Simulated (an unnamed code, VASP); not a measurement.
## Cross-check of LaBi between VASP and the unnamed code

One calculation is typed for both programs; each brings its own data sets. How far apart do they land? The cell is taken from a series of runs on this material, whose earlier steps may have relaxed, scaled, displaced or heated it; both programs get it as it stands.

Program: the unnamed code. Level of theory: plane waves, with VASP 6.6.1 beside it; HSE06. Results are calculated unless marked as measured.

## (1) Starting point

The cell holds 2 atoms: 1 La and 1 Bi. Its edges and angles: a = 5.405 Å, b = 5.405 Å, c = 23.200 Å, α = 90.0°, β = 90.0°, γ = 120.0°. Vacuum lies along c.

## (2) VASP: G0W0 gap, HSE06

Quasiparticle shifts depend on high empty states and on the cores, so they are the hardest test of two PAW sets.

Lines of VASP's logs that name or quote its potential files are left out.

The run reads the wave functions of an earlier VASP run, which isn't shown here.

File INCAR:

```
SYSTEM = LaBi
PREC = Accurate
ENCUT = 330
ISMEAR = 0
SIGMA = 0.01
LREAL = .FALSE.
LHFCALC = .TRUE.
AEXX = 0.25
GGA = PE
HFSCREEN = 0.2
LASPH = .TRUE.
NBANDS = 376
PRECFOCK = Fast
ALGO = EVGW0
NELMGW = 1
ENCUTGW = 42
NOMEGA = 64
NBANDSGW = 22
LWAVE = .FALSE.
LCHARG = .FALSE.
```

File POSCAR:

```
LaBi
1.0
    5.4052815204      0.0000000000      0.0000000000
   -2.7026407602      4.6811111113      0.0000000000
    0.0000000000      0.0000000000     23.2000000000
La Bi
1 1
Direct
    0.3333333333      0.6666666667      0.4995783289
    0.6666666667      0.3333333333      0.5004216711
```

File KPOINTS:

```
Automatic mesh
0
Gamma
3 3 1
0 0 0
```

The projector-augmented-wave data sets are La_GW and Bi_d_GW (PBE family, release 64).

On the command line:

```bash
> export OMP_NUM_THREADS=3
> mpirun -np 1 vasp_std
```

Numbers of over 12 decimals in the logs are rounded to 6 here.

The program printed:

```text
[banner, memory and clock lines left out]
running    1 mpi-ranks, on    1 nodes
 distrk:  each k-point on    1 cores,    1 groups
 distr:  one band on    1 cores,    1 groups
 Offloading initialized ...    1 GPUs detected
 POSCAR found type information on POSCAR LaBi
 POSCAR found :  2 types and       2 ions
|                                                                             |
|           W    W    AA    RRRRR   N    N  II  N    N   GGGG   !!!           |
|           W    W   A  A   R    R  NN   N  II  NN   N  G    G  !!!           |
|           W    W  A    A  R    R  N N  N  II  N N  N  G       !!!           |
|           W WW W  AAAAAA  RRRRR   N  N N  II  N  N N  G  GGG   !            |
|           WW  WW  A    A  R   R   N   NN  II  N   NN  G    G                |
|           W    W  A    A  R    R  N    N  II  N    N   GGGG   !!!           |
|                                                                             |
|     The default for ENCUTGWSOFT is different in this version of VASP.       |
|     please manually set ENCUTGWSOFT =42 in the INCAR file.                  |
|                                                                             |

 LDA part: xc-table for (Slater+PW92), standard interpolation
 found WAVECAR, reading the header
 POSCAR, INCAR and KPOINTS ok, starting setup
 FFT: planning ... GRIDC
 FFT: planning ... GRID_SOFT
 FFT: planning ... GRID
 reading WAVECAR
 the WAVECAR file was read successfully
 initial charge from wavefunction

 The Fermi energy was updated, please check that it is located mid-gap
 values below the HOMO (VB) or above the LUMO (CB) will cause erroneous energies
 E-fermi :  -2.3243

 calculate exact exchange contribution
 the WAVEDER file was read successfully
|                                                                             |
|           W    W    AA    RRRRR   N    N  II  N    N   GGGG   !!!           |
|           W    W   A  A   R    R  NN   N  II  NN   N  G    G  !!!           |
|           W    W  A    A  R    R  N N  N  II  N N  N  G       !!!           |
|           W WW W  AAAAAA  RRRRR   N  N N  II  N  N N  G  GGG   !            |
|           WW  WW  A    A  R   R   N   NN  II  N   NN  G    G                |
|           W    W  A    A  R    R  N    N  II  N    N   GGGG   !!!           |
|                                                                             |
|     Automatic setting of frequency mesh for GW failed. Frequency mesh       |
|     properly not suitable for determining QP energies. Consider             |
|     increasing number of kpoints.                                           |
|                                                                             |

energies w=
    0.000    0.000    1.614    0.000    3.224    0.000    4.828    0.000
    6.423    0.000    8.006    0.000    9.576    0.000   11.129    0.000
   12.665    0.000   14.182    0.000   15.680    0.000   17.160    0.000
   18.620    0.000   20.061    0.000   21.485    0.000   22.891    0.000
   24.283    0.000   25.661    0.000   27.027    0.000   28.382    0.000
   29.730    0.000   31.072    0.000   32.410    0.000   33.748    0.000
   35.087    0.000   36.430    0.000   37.780    0.000   39.141    0.000
   40.514    0.000   41.905    0.000   43.316    0.000   44.752    0.000
   46.216    0.000   47.713    0.000   49.248    0.000   50.826    0.000
   52.454    0.000   54.139    0.000   55.886    0.000   57.705    0.000
   59.605    0.000   61.596    0.000   63.690    0.000   65.901    0.000
   68.245    0.000   70.739    0.000   73.405    0.000   76.267    0.000
   79.354    0.000   82.701    0.000   86.350    0.000   90.350    0.000
   94.764    0.000   99.665    0.000  105.147    0.000  111.329    0.000
  118.361    0.000  126.440    0.000  135.823    0.000  146.861    0.000
  160.036    0.000  176.035    0.000  195.869    0.000  221.089    0.000
 responsefunction array rank=     371
 LDA part: xc-table for (Slater+PW92), standard interpolation

 allocating  64 responsefunctions rank=   371
 shmem allocating  64 responsefunctions rank=   371
 response function shared by NCSHMEM nodes    1
 Doing            64  frequencies on each core in blocks of            64
NQ=   1    0.0000    0.0000    0.0000,
|.........|.........|.........|.........|.........|.........|.........|.........
 performed        140000 updates of chi_q(r,r)
 total number of BLAS operations        142.01 Gflops
NQ=   2    0.3333    0.0000    0.0000,
|.........|.........|.........|.........|.........|.........|.........|.........
 performed        380000 updates of chi_q(r,r)
 total number of BLAS operations        406.41 Gflops
NQ=   3    0.3333    0.3333    0.0000,
|.........|.........|.........|.........|.........|.........|.........|.........
 performed        553000 updates of chi_q(r,r)
 total number of BLAS operations        577.85 Gflops
 resolving degeneracies of screened two electron integrals

 calculate QP shifts <psi_nk| G(iteration)W_0 |psi_nk>: iteration 1
 entering main loop
```

From OUTCAR (step 2):

```text
ion  position               nearest neighbor table
   1  0.333  0.667  0.500-   2 3.12   2 3.12   2 3.12
   2  0.667  0.333  0.500-   1 3.12   1 3.12   1 3.12

  LATTYP: Found a hexagonal cell.
 ALAT       =     5.4052815204
 C/A-ratio  =     4.2920983694

 Subroutine GETGRP returns: Found  6 space group operations
 (whereof  6 operations were pure point group operations)

The static configuration has the point symmetry C_3v.

 Found      3 irreducible k-points:

   k-points           NKPTS =      3   k-points in BZ     NKDIM =      9   number of bands    NBANDS=    376

   dimension x,y,z NGX =    32 NGY =   32 NGZ =  140
   dimension x,y,z NGXF=    64 NGYF=   64 NGZF=  280

   ENCUT  =  330.0 eV  24.25 Ry    4.92 a.u.   8.01  8.01 34.36*2*pi/ulx,y,z

   NELECT =      28.0000    total number of electrons

  energy-cutoff  :      330.00
  volume of cell :      587.02
      direct lattice vectors                 reciprocal lattice vectors
     5.405281520  0.000000000  0.000000000     0.185004240  0.106812248 -0.000000000
    -2.702640760  4.681111111  0.000000000     0.000000000  0.213624496  0.000000000
     0.000000000  0.000000000 23.200000000     0.000000000 -0.000000000  0.043103448

 k-points in reciprocal lattice and weights: Automatic mesh
   0.00000000  0.00000000  0.00000000       0.111
   0.33333333  0.00000000  0.00000000       0.667
   0.33333333  0.33333333  0.00000000       0.222

 E-fermi :  -2.3243

 QP shifts <psi_nk| G(iteration)W_0 |psi_nk>: iteration 1
 for sc-GW calculations column KS-energies equals QP-energies in previous step
 and V_xc(KS)=  KS-energies - (<T + V_ion + V_H > + <T+V_H+V_ion>^1  + <V_x>^1)
 k-point   1 :       0.0000    0.0000    0.0000
  band No.  KS-energies  QP-energies   sigma(KS)   V_xc(KS)     V^pw_x(r,r')   Z            occupation Imag(sigma)
    ...
     11     -13.2067     -13.9548     -15.0080     -14.1418     -18.1000       0.8637       2.0000       1.3526
     12      -4.3749      -5.2415     -12.0901     -11.0783     -12.6187       0.8565       2.0000       0.3914
     13      -4.3749      -5.2415     -12.0901     -11.0783     -12.6187       0.8565       2.0000       0.3914
     14      -3.3251      -4.3726      -9.8742      -8.6698     -10.0638       0.8697       2.0000       0.2511
     15      -1.3235      -0.2401      -4.1946      -5.4040      -2.2406       0.8958       0.0000      -0.4332
     16      -0.4283       1.2258      -7.4352      -9.3530      -4.8801       0.8625       0.0000      -0.5832
     17      -0.4283       1.2258      -7.4352      -9.3530      -4.8801       0.8625       0.0000      -0.5832
     18      -0.0830       2.3608      -6.5616      -9.4419      -3.4701       0.8484       0.0000      -0.6605
    ...

 k-point   2 :       0.3333    0.0000    0.0000
  band No.  KS-energies  QP-energies   sigma(KS)   V_xc(KS)     V^pw_x(r,r')   Z            occupation Imag(sigma)
    ...
     11     -12.8907     -13.6038     -15.2150     -14.3836     -18.1552       0.8578       2.0000       1.2505
     12      -4.5864      -5.5430     -11.4208     -10.3104     -11.9303       0.8615       2.0000       0.3870
     13      -3.6272      -4.3673     -12.1588     -11.2940     -12.5150       0.8557       2.0000       0.2909
     14      -3.5776      -4.5984     -10.3487      -9.1660     -10.4397       0.8631       2.0000       0.2572
     15      -0.8617       0.4339      -5.1421      -6.6005      -2.8709       0.8884       0.0000      -0.5329
     16      -0.5884       1.0114      -7.2625      -9.1153      -4.8289       0.8634       0.0000      -0.5449
     17      -0.0307       2.1516      -6.6434      -9.1792      -4.0190       0.8606       0.0000      -0.5876
     18      -0.0096       2.2051      -6.6858      -9.2615      -4.0363       0.8598       0.0000      -0.5919
    ...

 k-point   3 :       0.3333    0.3333    0.0000
  band No.  KS-energies  QP-energies   sigma(KS)   V_xc(KS)     V^pw_x(r,r')   Z            occupation Imag(sigma)
    ...
     11     -12.7283     -13.4249     -15.3264     -14.5134     -18.1929       0.8568       2.0000       1.2047
     12      -4.3571      -5.1990     -11.7366     -10.7563     -12.1797       0.8588       2.0000       0.3544
     13      -3.6408      -4.6510     -10.5811      -9.4120     -10.6604       0.8642       2.0000       0.2661
     14      -3.3324      -4.2233     -11.2808     -10.2483     -11.6858       0.8630       2.0000       0.2686
     15      -1.1731       0.3728      -7.7388      -9.5279      -5.8713       0.8640       0.0000      -0.3557
     16      -1.0963       0.3070      -6.5471      -8.1629      -4.4332       0.8685       0.0000      -0.4475
     17      -0.6208       0.7304      -5.4606      -6.9862      -2.9816       0.8857       0.0000      -0.5974
     18       0.4289       5.1910      -6.8572     -12.7589      -2.1803       0.8069       0.0000      -1.0608
    ...
```

## Correction: the frequency grid was too coarse

One thing was left open. The log of VASP's run of step 2 says:

```text
 -----------------------------------------------------------------------------
|                                                                             |
|           W    W    AA    RRRRR   N    N  II  N    N   GGGG   !!!           |
|           W    W   A  A   R    R  NN   N  II  NN   N  G    G  !!!           |
|           W    W  A    A  R    R  N N  N  II  N N  N  G       !!!           |
|           W WW W  AAAAAA  RRRRR   N  N N  II  N  N N  G  GGG   !            |
|           WW  WW  A    A  R   R   N   NN  II  N   NN  G    G                |
|           W    W  A    A  R    R  N    N  II  N    N   GGGG   !!!           |
|                                                                             |
|     Automatic setting of frequency mesh for GW failed. Frequency mesh       |
|     properly not suitable for determining QP energies. Consider             |
|     increasing number of kpoints.                                           |
|                                                                             |
 -----------------------------------------------------------------------------
```

With NOMEGA = 64 and the range left to VASP, the grid reaches 221 eV, and near 10 eV its points lie 1.55 eV apart. Its first step, 1.61 eV, is too large beside a starting gap of 2.00 eV. The warning suggests more k points, but the grid itself can be refined on the same mesh. Unless CSHIFT is set, fewer frequencies also mean a wider broadening of the response, and a wide broadening shifts the quasiparticle levels.

The cure is more frequencies, with the end of the grid's dense part (OMEGAMAX) set by hand. CSHIFT is fixed as well, or the broadening would change with every grid. After a fresh ground state and empty bands, the GW step runs with these changes:

```diff
-NOMEGA = 64
+NOMEGA = 384
+MAXMEM = 1400
+OMEGAMAX = 30
+CSHIFT = 0.2
```

MAXMEM only caps each rank's memory. Started by `mpirun -np 8 vasp_std`, it gives these band edges in OUTCAR:

```text
 k-point   3 :       0.3333    0.3333    0.0000
  band No.  KS-energies  QP-energies   sigma(KS)   V_xc(KS)     V^pw_x(r,r')   Z            occupation Imag(sigma)
    ...
     14      -3.3322      -3.8892     -10.9541     -10.2482     -11.6858       0.7891       2.0000       0.0257
    ...
 k-point   1 :       0.0000    0.0000    0.0000
  band No.  KS-energies  QP-energies   sigma(KS)   V_xc(KS)     V^pw_x(r,r')   Z            occupation Imag(sigma)
    ...
     15      -1.3235      -0.8271      -4.7768      -5.4039      -2.2406       0.7915       0.0000      -0.0484
```

The series that tests it:

| run | NOMEGA | OMEGAMAX (eV) | CSHIFT (eV) | spacing near 10 eV (eV) | grid warning | gap (eV) |
| --- | --- | --- | --- | --- | --- | --- |
| first run | 64 | default | default | 1.55 | yes | 3.983 |
| the same again | 64 | default | default | 1.55 | yes | 3.983 |
| test | 192 | 30 | 0.4 | 0.30 | no | 3.091 |
| test | 192 | 30 | 0.2 | 0.30 | no | 3.059 |
| rerun | 384 | 30 | 0.2 | 0.15 | no | 3.062 |

Doubling the grid from 192 to 384 points moves the gap by 3 meV, and the warning is gone. Halving the broadening from 0.4 to 0.2 eV moves it by 32 meV. The rerun is thus converged in the frequency integration to about 0.03 eV. The first run was on 1 × NVIDIA H100 80GB HBM3 (shared with other runs) with 1 MPI rank × 3 threads of AMD EPYC 7R13 (Zen 3), shared host. The new runs used another build of VASP 6.6.1, on 8 MPI ranks of AMD EPYC (Zen 3) in a virtual machine, shared host.

The quasiparticle gap on this mesh is 3.06 eV, not 3.98 eV: the first grid put it 0.92 eV (30 %) too high. The smallest direct gap goes from 4.13 to 3.19 eV. Any other number that rests on VASP's first quasiparticle levels is still that of the coarse grid. The reruns keep the bands, response cutoff and k mesh of the first, so they say nothing about convergence in those.

(Continued in part 2 of 2.)

[Lines on the potential files, build, host, timing and source positions are cut from VASP's logs without a mark.]

[Logs are printed without paths, hosts, clocks, repeated set-up lines and the standing remarks that a program may print on its own settings, such as how far it seeks lower states.]

[Hosts, paths, dates, database ids (printed as entryN), source tags and the programs' standing remarks are cut or masked in the printed files.]

[VASP runs that did not converge can be left out without a line of their own.]
